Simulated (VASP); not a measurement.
## WO3: excitons from the Bethe-Salpeter equation

What does the electron-hole attraction do to the spectrum of WO3? The cell has space group P4/ncc. The start is a cell from a database of measured crystal structures.

Main program and level: VASP 6.6.1; LDA, no spin polarisation; plane waves and PAW (W_sv_GW, O_GW), in the first sound run; inputs show where later runs differ.

This is a report of a sequence of runs, with most program output left out.

### Step 1. Set-up

Symmetry: P4/ncc, No. 130, tetragonal system. The conventional cell has a = 5.288 Å, b = 5.288 Å, c = 7.863 Å, α = 90.00°, β = 90.00°, γ = 90.00°. W has 6 O at 1.73 to 2.20 Å nearest. Nearest to O lie 2 W at 1.90 Å. Nearest to O lie 2 W at 1.73 to 2.20 Å. Farther neighbours and most contacts between anions are not listed.

As a file:

```cif
data_structure
_symmetry_space_group_name_H-M 'P4/ncc:1'
_symmetry_Int_Tables_number 130
_cell_length_a 5.2885
_cell_length_b 5.2885
_cell_length_c 7.8626
_cell_angle_alpha 90.000
_cell_angle_beta 90.000
_cell_angle_gamma 90.000
_cell_volume 219.90
loop_
_atom_site_label
_atom_site_type_symbol
_atom_site_symmetry_multiplicity
_atom_site_Wyckoff_symbol
_atom_site_fract_x
_atom_site_fract_y
_atom_site_fract_z
_atom_site_occupancy
W1 W 4 c 0.50000 0.00000 0.28320 1
O1 O 8 f 0.22510 0.77490 0.25000 1
O2 O 4 c 0.50000 0.00000 0.00300 1
```

### Step 2. Ground state

The orbitals come from a self-consistent LDA run with a tight EDIFF and a narrow smearing. KPOINTS_OPT adds the bands along a path, which shows whether the mesh holds the band edges.

INCAR

```
SYSTEM = WO3
PREC = Accurate
ENCUT = 440
EDIFF = 1E-08
NELM = 100
ISMEAR = 0
SIGMA = 0.01
LREAL = .FALSE.
ALGO = Normal
GGA = CA
NBANDS = 80
LASPH = .TRUE.
LORBIT = 11
LWAVE = .TRUE.
LCHARG = .FALSE.
KPAR = 4
```

POSCAR

```
WO3
1.0
    5.2885000000      0.0000000000      0.0000000000
    0.0000000000      5.2885000000      0.0000000000
    0.0000000000      0.0000000000      7.8626000000
W O
4 12
Direct
    0.5000000000      0.0000000000      0.2832000000
    0.0000000000      0.5000000000      0.2168000000
    0.0000000000      0.5000000000      0.7168000000
    0.5000000000      0.0000000000      0.7832000000
    0.2251000000      0.7749000000      0.2500000000
    0.7251000000      0.7251000000      0.2500000000
    0.7749000000      0.2251000000      0.2500000000
    0.2749000000      0.2749000000      0.2500000000
    0.2749000000      0.7251000000      0.7500000000
    0.7749000000      0.7749000000      0.7500000000
    0.7251000000      0.2749000000      0.7500000000
    0.2251000000      0.2251000000      0.7500000000
    0.5000000000      0.0000000000      0.0030000000
    0.0000000000      0.5000000000      0.4970000000
    0.0000000000      0.5000000000      0.9970000000
    0.5000000000      0.0000000000      0.5030000000
```

KPOINTS

```
Automatic mesh
0
Gamma
4 4 2
0 0 0
```

KPOINTS_OPT

```
Line mode
8
Line-mode
Reciprocal
  0.00000000   0.00000000   0.00000000 GAMMA
  0.00000000   0.50000000   0.00000000 X

  0.00000000   0.50000000   0.00000000 X
  0.50000000   0.50000000   0.00000000 M

  0.50000000   0.50000000   0.00000000 M
  0.00000000   0.00000000   0.00000000 GAMMA

  0.00000000   0.00000000   0.00000000 GAMMA
  0.00000000   0.00000000   0.50000000 Z

  0.00000000   0.00000000   0.50000000 Z
  0.00000000   0.50000000   0.50000000 R

  0.00000000   0.50000000   0.50000000 R
  0.50000000   0.50000000   0.50000000 A

  0.50000000   0.50000000   0.50000000 A
  0.00000000   0.00000000   0.50000000 Z

  0.00000000   0.50000000   0.00000000 X
  0.00000000   0.50000000   0.50000000 R

  0.50000000   0.50000000   0.00000000 M
  0.50000000   0.50000000   0.50000000 A
```

The projector-augmented-wave data sets are W_sv_GW and O_GW (LDA family, release 64).

Launch:

```bash
$ mpirun -np 8 vasp_std
```

The job ended after 3.4 min (8 MPI ranks of Intel Xeon Platinum 8488C (Sapphire Rapids), shared host; peak memory 2.4 GiB; 27 min of CPU time).

Numbers from this step:

```
free energy (TOTEN)               : -168.0286 eV
Fermi energy                      : 1.783 eV
pressure                          : -5.109 GPa
least gap on mesh and path        : 0.7044 eV
least direct gap on mesh and path : 0.706 eV
```

The highest empty bands on the path are converged less tightly, to about 0.1 eV. Electronic bands along the path, in eV, zero at the valence-band top; v1 is the highest filled band, c1 the lowest empty one:

```csv
point,v4,v3,v2,v1,c1,c2,c3,c4
Γ,-0.24,-0.24,0.00,0.00,0.70,0.71,1.72,1.72
0.43 of the way,-0.35,-0.28,-0.16,-0.16,1.64,1.66,2.10,2.24
X,-0.67,-0.67,-0.52,-0.52,3.27,3.27,3.39,3.39
0.43 of the way,-1.08,-1.08,-0.37,-0.37,2.47,2.47,3.75,3.75
M,-1.32,-1.32,-0.25,-0.25,1.83,1.83,4.05,4.05
0.43 of the way,-0.77,-0.76,-0.54,-0.24,1.79,3.01,3.03,3.08
Γ,-0.24,-0.24,0.00,0.00,0.70,0.71,1.72,1.72
0.43 of the way,-0.36,-0.36,0.00,0.00,0.71,0.71,2.00,2.00
Z,-0.84,-0.84,0.00,0.00,0.71,0.71,2.91,2.91
0.57 of the way,-0.81,-0.81,-0.27,-0.27,2.11,2.11,3.24,3.24
R,-0.65,-0.65,-0.65,-0.65,3.43,3.43,3.43,3.43
0.43 of the way,-0.89,-0.89,-0.86,-0.86,3.32,3.32,3.34,3.34
A,-0.88,-0.88,-0.88,-0.88,2.99,2.99,2.99,2.99
0.57 of the way,-0.90,-0.90,-0.40,-0.40,2.33,2.33,2.95,2.95
Z,-0.84,-0.84,0.00,0.00,0.71,0.71,2.91,2.91
jump to X,-0.67,-0.67,-0.52,-0.52,3.27,3.27,3.39,3.39
0.57 of the way,-0.67,-0.67,-0.59,-0.59,3.37,3.37,3.43,3.43
R,-0.65,-0.65,-0.65,-0.65,3.43,3.43,3.43,3.43
jump to M,-1.32,-1.32,-0.25,-0.25,1.83,1.83,4.05,4.05
0.43 of the way,-1.38,-1.38,-0.38,-0.38,2.10,2.10,3.83,3.83
A,-0.88,-0.88,-0.88,-0.88,2.99,2.99,2.99,2.99
```

Of the projections kept (W, O), the largest for each band there; the rest of the weight can lie on other orbitals:

| point | v4 | v3 | v2 | v1 | c1 | c2 | c3 | c4 |
| --- | --- | --- | --- | --- | --- | --- | --- | --- |
| Γ | O 0.98 | O 0.98 | O 0.99 | O 0.98 | W 1.00 | W 1.00 | W 0.82 | W 0.82 |
| X | O 0.98 | O 0.98 | O 0.98 | O 0.98 | W 0.71 | W 0.71 | W 0.70 | W 0.70 |
| M | O 0.88 | O 0.88 | O 0.99 | O 0.99 | W 0.82 | W 0.82 | W 0.65 | W 0.65 |
| Γ | O 0.98 | O 0.98 | O 0.99 | O 0.98 | W 1.00 | W 1.00 | W 0.82 | W 0.82 |
| Z | O 0.96 | O 0.96 | O 0.98 | O 0.98 | W 1.00 | W 1.00 | W 0.71 | W 0.71 |
| R | O 0.97 | O 0.97 | O 0.97 | O 0.97 | W 0.74 | W 0.74 | W 0.74 | W 0.74 |

The cell has a gap of 0.704 eV on mesh and path and a pressure of -5.1 GPa, which holds the misfit of the given cell and coordinates with this functional, and any error of cutoff, mesh and data sets. Spin-orbit coupling is left out, which can shift or reorder these edges. Forces of up to 1.1 eV/Å remain in these settings.

### Step 3. Empty bands

The next step needs empty bands that the ground-state run didn't converge, so the Hamiltonian is diagonalised exactly for NBANDS bands, in a single step. LOPTICS writes the k-derivatives of the orbitals (WAVEDER), which give the long-wavelength limit of the screening.

INCAR

```
SYSTEM = WO3
PREC = Accurate
ENCUT = 440
ISMEAR = 0
SIGMA = 0.01
LREAL = .FALSE.
GGA = CA
NBANDS = 504
LASPH = .TRUE.
ALGO = Exact
NELM = 1
LWAVE = .TRUE.
LCHARG = .FALSE.
LOPTICS = .TRUE.
NEDOS = 1000
CSHIFT = 0.1
```

POSCAR is that of step 2.

KPOINTS is that of step 2.

Launch:

```bash
$ mpirun -np 8 vasp_std
```

The job ended after 13 min (8 MPI ranks; peak memory 7.6 GiB).

The gap is read at the computed k points alone, so it is an upper bound if they miss the band edges.

A gap read on the k-mesh alone can miss the band edges.

This step gave:

```yaml
gap_on_the_k_mesh: 0.706 eV
least_direct_gap_on_the_k_mesh: 0.7072 eV
```

WAVECAR now holds 504 bands for 128 electrons. Its independent-particle dielectric tensor has xx, yy, zz = 9.6, 9.6, 6.1 on this mesh, which isn't tested for convergence in mesh or bands and lacks local fields.

### Step 4. G0W0

This step: G0W0 on LDA, no spin polarisation; plane waves and PAW (W_sv_GW, O_GW) (VASP 6.6.1).

G0W0 keeps orbitals and screening fixed and shifts each of the lowest NBANDSGW levels once. LWAVE keeps the quasiparticle levels in WAVECAR, and the W files hold the screened interaction for the next step.

INCAR

```
SYSTEM = WO3
PREC = Accurate
ENCUT = 440
ISMEAR = 0
SIGMA = 0.01
LREAL = .FALSE.
GGA = CA
NBANDS = 504
LASPH = .TRUE.
ALGO = EVGW0
NELMGW = 1
ENCUTGW = 100
NOMEGA = 48
PRECFOCK = Fast
NBANDSGW = 72
LWAVE = .TRUE.
LCHARG = .FALSE.
```

POSCAR is that of step 3.

KPOINTS is that of step 3.

Launch:

```bash
$ mpirun -np 8 vasp_std
```

It took 37 min on 8 MPI ranks; peak memory 5.1 GiB; 4.9 h of CPU time.

This step gave:

```
quasiparticle gap on the mesh                 : 1.973 eV
smallest direct quasiparticle gap on the mesh : 1.974 eV
gap of the starting orbitals on the mesh      : 0.706 eV
```

GW takes the gap from 0.706 to 1.973 eV. Spin-orbit coupling is left out. The value holds for 504 bands, ENCUTGW = 100 eV and this mesh, and isn't shown to be converged in them. VASP warns that the automatic setting of its frequency mesh failed and advises more k points, so the value is in doubt.

### Step 5. BSE, Tamm-Dancoff

This step: BSE on G0W0 on LDA, no spin polarisation; plane waves and PAW (W_sv_GW, O_GW) (VASP 6.6.1).

The Bethe-Salpeter equation adds the screened attraction of electron and hole to the quasiparticle pairs; ANTIRES = 0 leaves out the coupling to antiresonant pairs.

INCAR

```
SYSTEM = WO3
PREC = Accurate
ENCUT = 440
ISMEAR = 0
SIGMA = 0.01
LREAL = .FALSE.
GGA = CA
NBANDS = 504
LASPH = .TRUE.
ALGO = BSE
NBANDSO = 4
NBANDSV = 4
OMEGAMAX = 25
NEDOS = 1000
CSHIFT = 0.1
PRECFOCK = Fast
LWAVE = .FALSE.
LCHARG = .FALSE.
ENCUTGW = 100
ANTIRES = 0
```

POSCAR is that of step 4.

KPOINTS is that of step 4.

Launch:

```bash
$ mpirun -np 8 vasp_std
```

The job ended after 8.8 s (8 MPI ranks; peak memory 3.9 GiB; 65 s of CPU time).

Numbers from this step:

```yaml
lowest_excitation: 1.479 eV
```

The imaginary dielectric function has structure finer than the step of the table below, so its rows give means over 1 eV, whole bins alone (the curve runs from 0 to 25 eV). Peaks (eV: height): xx 1.9: 0.551, 3.8: 2.79, 4.4: 2.09, 4.8: 1.22, 5.1: 2.51; yy 1.9: 0.886, 2.6: 2.94, 3.8: 2.48, 4.4: 2.11, 4.8: 1.22, 5.1: 2.49; zz 6.1: 3.81.

From 4 filled and 4 empty bands alone, without any pair above OMEGAMAX = 25 eV, so strength is missing wherever others contribute; lines are broadened by CSHIFT, which also makes the tail under the first line. Imaginary dielectric function against photon energy; means over each step:

```csv
photon energy (eV),xx,yy,zz
1,0.0149,0.0285,9.6e-4
2,0.193,0.467,0.00238
3,0.325,0.924,0.00583
4,1.34,1.27,0.0250
5,1.36,1.36,0.175
6,0.188,0.188,1.10
7,0.0281,0.0288,0.0722
8,0.00953,0.0101,0.0118
9,0.00519,0.00556,0.00490
10,0.00324,0.00351,0.00265
11,0.00219,0.00240,0.00164
12,0.00157,0.00173,0.00111
13,0.00117,0.00129,7.9e-4
14,9.0e-4,1.0e-3,5.9e-4
15,7.1e-4,7.9e-4,4.5e-4
16,5.7e-4,6.4e-4,3.6e-4
17,4.6e-4,5.2e-4,3.0e-4
18,4.0e-4,4.3e-4,2.1e-4
19,3.0e-4,3.6e-4,2.0e-4
20,3.0e-4,3.0e-4,1.9e-4
21,2.0e-4,2.8e-4,1.0e-4
```

Some of the lowest 40 states alone, with states under 2.5 meV apart joined, scaled to the strongest line shown. Exciton lines, with heights relative to the strongest:

```
position (eV)  lines merged  oscillator strength
        1.479             2                  0.0
        1.656             4                  0.0
        1.705             2                  0.0
        1.951             1                  0.0
        1.957             2                   30
        1.963             1                   20
        2.606             2                  100
        2.639             2                  2.2
        2.767             2                  5.1
        2.770             2                  4.6
        2.835             2                  0.0
        3.031             1                  0.0
        3.046             2                  0.0
        3.087             4                  0.0
```

The lowest excitation lies at 1.479 eV, -495 meV against the direct gap of these orbitals, a distance that this coarse mesh makes far too large. It is dark; the first state with over 2 % of the strongest strength among the lowest 40 lies at 1.958 eV. Peak heights aren't converged with the mesh, least of all at the onset.

### Step 6. Without the electron-hole attraction

This step: BSE on G0W0 on LDA, without the electron-hole attraction, no spin polarisation; plane waves and PAW (W_sv_GW, O_GW) (VASP 6.6.1).

LADDER = .FALSE. removes the attraction and keeps the local fields, which shows what the attraction does.

Changes to INCAR since step 5:

```diff
@@ -20 +20,2 @@
 ANTIRES = 0
+LADDER = .FALSE.
```

POSCAR is that of step 5.

KPOINTS is that of step 5.

Launch:

```bash
$ mpirun -np 8 vasp_std
```

The job ended after 7 s (8 MPI ranks; peak memory 3 GiB).

This step gave:

| Item | Value |
| --- | --- |
| lowest excitation | 1.974 eV |

The imaginary dielectric function has structure finer than the step of the table below, so its rows give means over 1 eV, whole bins alone (the curve runs from 0 to 25 eV). Peaks (eV: height): xx 2.3: 0.526, 4.1: 2.76, 4.7: 1.68, 5.6: 3.48; yy 3.0: 2.56, 4.1: 2.78, 4.7: 1.69, 5.6: 3.48; zz 6.7: 3.45.

From 4 filled and 4 empty bands alone, without any pair above OMEGAMAX = 25 eV, so strength is missing wherever others contribute; lines are broadened by CSHIFT, which also makes the tail under the first line. The imaginary dielectric function by photon energy; means over each step:

```csv
photon energy (eV),xx,yy,zz
1,0.00773,0.0134,7.0e-4
2,0.143,0.181,0.00170
3,0.126,0.866,0.00358
4,0.967,0.992,0.0124
5,1.12,1.12,0.0901
6,1.01,1.01,0.243
7,0.0816,0.0828,1.00
8,0.0140,0.0148,0.0275
9,0.00686,0.00741,0.00804
10,0.00409,0.00446,0.00381
11,0.00269,0.00298,0.00220
12,0.00189,0.00211,0.00142
13,0.00138,0.00156,9.8e-4
14,0.00106,0.00118,7.1e-4
15,8.3e-4,9.2e-4,5.4e-4
16,6.6e-4,7.4e-4,4.2e-4
17,5.4e-4,6.1e-4,3.3e-4
18,4.4e-4,5.0e-4,2.9e-4
19,3.8e-4,4.1e-4,2.0e-4
20,3.0e-4,3.5e-4,2.0e-4
21,2.9e-4,3.0e-4,1.8e-4
```

The lowest excitation lies at 1.974 eV, +495 meV against the Tamm-Dancoff singlet. It is dark; the first state with over 2 % of the strongest strength among the lowest 40 lies at 2.313 eV. Peak heights aren't converged with the mesh, least of all at the onset.

### Step 7. Independent quasiparticles

This step: BSE on G0W0 on LDA, independent quasiparticles, no spin polarisation; plane waves and PAW (W_sv_GW, O_GW) (VASP 6.6.1).

With LADDER and LHARTREE off the pairs don't interact at all, so the lowest line must equal the direct gap.

Changes to INCAR since step 6:

```diff
@@ -21 +21,2 @@
 LADDER = .FALSE.
+LHARTREE = .FALSE.
```

POSCAR is that of step 6.

KPOINTS is that of step 6.

Launch:

```bash
$ mpirun -np 8 vasp_std
```

Elapsed: 6.6 s, on 8 MPI ranks; peak memory 3 GiB; 47 s of CPU time.

The imaginary dielectric function has structure finer than the step of the table below, so its rows give means over 0.5 eV, whole bins alone (the curve runs from 0 to 25 eV). Peaks (eV: height): xx 2.30: 0.528, 4.13: 2.79, 4.68: 1.73, 5.13: 1.27, 5.63: 3.49; yy 3.00: 2.55, 4.13: 2.81, 4.68: 1.74, 5.63: 3.49; zz 5.56: 1.81, 5.81: 2.16.

From 4 filled and 4 empty bands alone, without any pair above OMEGAMAX = 25 eV, so strength is missing wherever others contribute; lines are broadened by CSHIFT, which also makes the tail under the first line. The imaginary dielectric function by photon energy; means over each step:

```csv
photon energy (eV),xx,yy,zz
0.5,0.00310,0.00532,5.2e-4
1.0,0.00729,0.0127,0.00111
1.5,0.0163,0.0279,0.00181
2.0,0.103,0.133,0.00273
2.5,0.221,0.383,0.00409
3.0,0.129,1.41,0.00632
3.5,0.254,0.370,0.0110
4.0,1.39,1.41,0.0298
4.5,1.00,0.996,0.0568
5.0,1.05,1.06,0.324
5.5,1.98,1.98,1.18
6.0,0.532,0.535,0.999
6.5,0.141,0.143,0.0872
7.0,0.0587,0.0600,0.0451
7.5,0.0215,0.0225,0.0165
8.0,0.0132,0.0140,0.00857
8.5,0.00912,0.00976,0.00557
9.0,0.00668,0.00721,0.00392
9.5,0.00511,0.00555,0.00293
10.0,0.00401,0.00439,0.00224
10.5,0.00325,0.00355,0.00179
11.0,0.00265,0.00292,0.00142
11.5,0.00220,0.00245,0.00117
12.0,0.00187,0.00207,9.7e-4
12.5,0.00159,0.00178,8.3e-4
13.0,0.00137,0.00152,7.1e-4
13.5,0.00120,0.00133,6.1e-4
14.0,0.00105,0.00116,5.2e-4
14.5,9.2e-4,0.00104,4.7e-4
15.0,8.1e-4,9.2e-4,4.0e-4
15.5,7.2e-4,8.1e-4,3.9e-4
16.0,6.6e-4,7.4e-4,3.0e-4
16.5,6.0e-4,6.6e-4,3.0e-4
17.0,5.1e-4,6.0e-4,3.0e-4
17.5,5.0e-4,5.4e-4,2.0e-4
18.0,4.3e-4,5.0e-4,2.0e-4
18.5,4.0e-4,4.5e-4,2.0e-4
19.0,4.0e-4,4.0e-4,2.0e-4
19.5,3.0e-4,4.0e-4,2.0e-4
20.0,3.0e-4,3.5e-4,1.5e-4
20.5,3.0e-4,3.0e-4,1.0e-4
```

The lowest excitation lies at 1.974 eV, +495 meV against the Tamm-Dancoff singlet. It is dark; the first state with over 2 % of the strongest strength among the lowest 40 lies at 2.313 eV. Peak heights aren't converged with the mesh, least of all at the onset.

### Step 8. Summary

This step: BSE on G0W0 on LDA; plane waves and PAW (VASP 6.6.1).

This step runs nothing: it gathers the runs above.

Cost is wall time times ranks on a shared host, for this step alone, without the steps before it. Excitations by level:

```
                               level  first excitation (eV)  cost (core minutes)
                   BSE, Tamm-Dancoff                  1.479                 1.17
without the electron-hole attraction                  1.974                 0.93
          independent quasiparticles                  1.974                 0.88
```

### Step 9. Outcome

```json
{
 "BSE, Tamm-Dancoff": "lowest vertical excitation 1.479 eV; direct gap 1.974 eV",
 "without the electron-hole attraction": "lowest vertical excitation 1.974 eV; direct gap 1.974 eV",
 "independent quasiparticles": "lowest vertical excitation 1.974 eV; direct gap 1.974 eV"
}
```

What this shows: The Bethe-Salpeter equation puts the lowest vertical singlet excitation at 1.479 eV, 0.49 eV below the direct gap of 1.974 eV; the states within 10 meV of it carry 0 % of the strength of the strongest such group among the lowest 40 states. The attraction moves the centre of weight of eps2 xx over the computed range by -0.49 eV against the run without the attraction, a shift that holds the same mesh error. The binding energy was not obtained: in a well-screened crystal the exciton spreads over many cells, and on this mesh its distance from the gap is set by the mesh and is far too large. On such a mesh the heights of single peaks aren't converged either. Bands, response cutoff and mesh of the GW step weren't tested in this session. Only the bands set by NBANDSO and NBANDSV form pairs, and any pair above OMEGAMAX = 25 eV is dropped, so the spectrum is that of this window; the window can cut degenerate bands, and the ratio of directions in the curves is that of the window, not of the crystal. VASP warned in the GW step that its automatic frequency mesh may not suit quasiparticle energies. Spin-orbit coupling is left out; with W in the cell it can split or shift band edges, by an amount that depends on which atoms form them and isn't tested here. The given cell is kept, although it stands at -5.1 GPa at LDA and ENCUT = 440 eV, which holds the mismatch of the given cell with this functional and any basis-set error. The atoms weren't relaxed and carry forces of up to 1.1 eV/Å at LDA in the first static run, so the numbers belong to the given coordinates, and a relaxation would change them. Not tabulated here, as repeats of values shown or as unfit to read for their mesh, reference level or band range: eps2 curves (empty bands); eps1 curves and static values (BSE, empty bands, independent quasiparticles, without the electron-hole attraction); exciton binding energies (BSE); line lists of runs without attraction (independent quasiparticles, without the electron-hole attraction).

### Correction: the frequency grid was too coarse

The log of the run of step 4 holds a warning that should have been acted on:

```text
|     Automatic setting of frequency mesh for GW failed. Frequency mesh       |
|     properly not suitable for determining QP energies. Consider             |
|     increasing number of kpoints.                                           |
```

NOMEGA = 48 has to cover frequencies up to 178 eV, and near 10 eV its points are 0.95 eV apart. Its first step, 1.07 eV, is too large beside a starting gap of 0.71 eV. The warning suggests more k points, but the grid itself can be refined on the same mesh. A coarse grid also brings a wide broadening, because the default CSHIFT goes as OMEGAMAX/NOMEGA, and that shifts the quasiparticle levels.

The cure is more frequencies, with the end of the grid's dense part (OMEGAMAX) set by hand. CSHIFT is fixed as well, or the broadening would change with every grid. After a fresh ground state and empty bands, the GW step runs with these changes:

```diff
-NOMEGA = 48
+NOMEGA = 384
+MAXMEM = 1400
+OMEGAMAX = 30
+CSHIFT = 0.2
```

MAXMEM only caps each rank's memory. All runs of the test:

| run | NOMEGA | OMEGAMAX (eV) | CSHIFT (eV) | spacing near 10 eV (eV) | grid warning | gap (eV) | wall time |
| --- | --- | --- | --- | --- | --- | --- | --- |
| first run | 48 | default | default | 0.95 | yes | 1.973 | 37 min |
| the same again | 48 | default | default | 0.95 | yes | 1.973 | 9.7 min |
| test | 192 | 30 | 0.4 | 0.26 | no | 1.669 | 13 min |
| test | 192 | 30 | 0.2 | 0.26 | no | 1.638 | 12 min |
| rerun | 384 | 30 | 0.2 | 0.15 | no | 1.641 | 16 min |

Doubling the grid from 192 to 384 points moves the gap by 3 meV, and the warning is gone. Halving the broadening from 0.4 to 0.2 eV moves it by 31 meV. The rerun is thus converged in the frequency integration to about 0.03 eV. The first run was on 8 MPI ranks of Intel Xeon Platinum 8488C (Sapphire Rapids), shared host. The new runs used another build of VASP 6.6.1, on 28 MPI ranks of AMD EPYC (Zen 3) in a virtual machine, shared host.

The Bethe-Salpeter steps read the quasiparticle levels and the screening, so they were run again on the new ones:

| step | lowest excitation, first (eV) | rerun (eV) | below the direct gap, first (eV) | below it, rerun (eV) | wall time |
| --- | --- | --- | --- | --- | --- |
| BSE, Tamm-Dancoff | 1.479 | 1.208 | 0.495 | 0.434 | 8.8 s → 4.6 s |
| without the electron-hole attraction | 1.974 | 1.642 | -0.001 | 0.000 | 7 s → 4.2 s |
| independent quasiparticles | 1.974 | 1.642 | 0.000 | 0.000 | 6.6 s → 3.8 s |

The quasiparticle gap on this mesh is 1.64 eV, not 1.97 eV: the first grid put it 0.33 eV (20 %) too high. The GW correction to the starting gap is +0.93 eV in place of +1.27 eV. Any other number above that rests on the quasiparticle levels is still that of the coarse grid. The reruns keep the bands, response cutoff and k mesh of the first, so they say nothing about convergence in those.

[Lines on the potential files, build, host, timing and source positions are cut from VASP's logs without a mark.]

[Logs are printed without paths, hosts, clocks, repeated set-up lines and the standing remarks that a program may print on its own settings, such as how far it seeks lower states.]

[Hosts, paths, dates, database ids (printed as entryN), source tags and the programs' standing remarks are cut or masked in the printed files.]

[Pressures printed for these runs are not shown converged in the cutoff: they can be off by several GPa and have the wrong sign.]

[In band tables of VASP the shares of atoms and orbitals are scaled to a sum of 1 inside the atoms' spheres.]
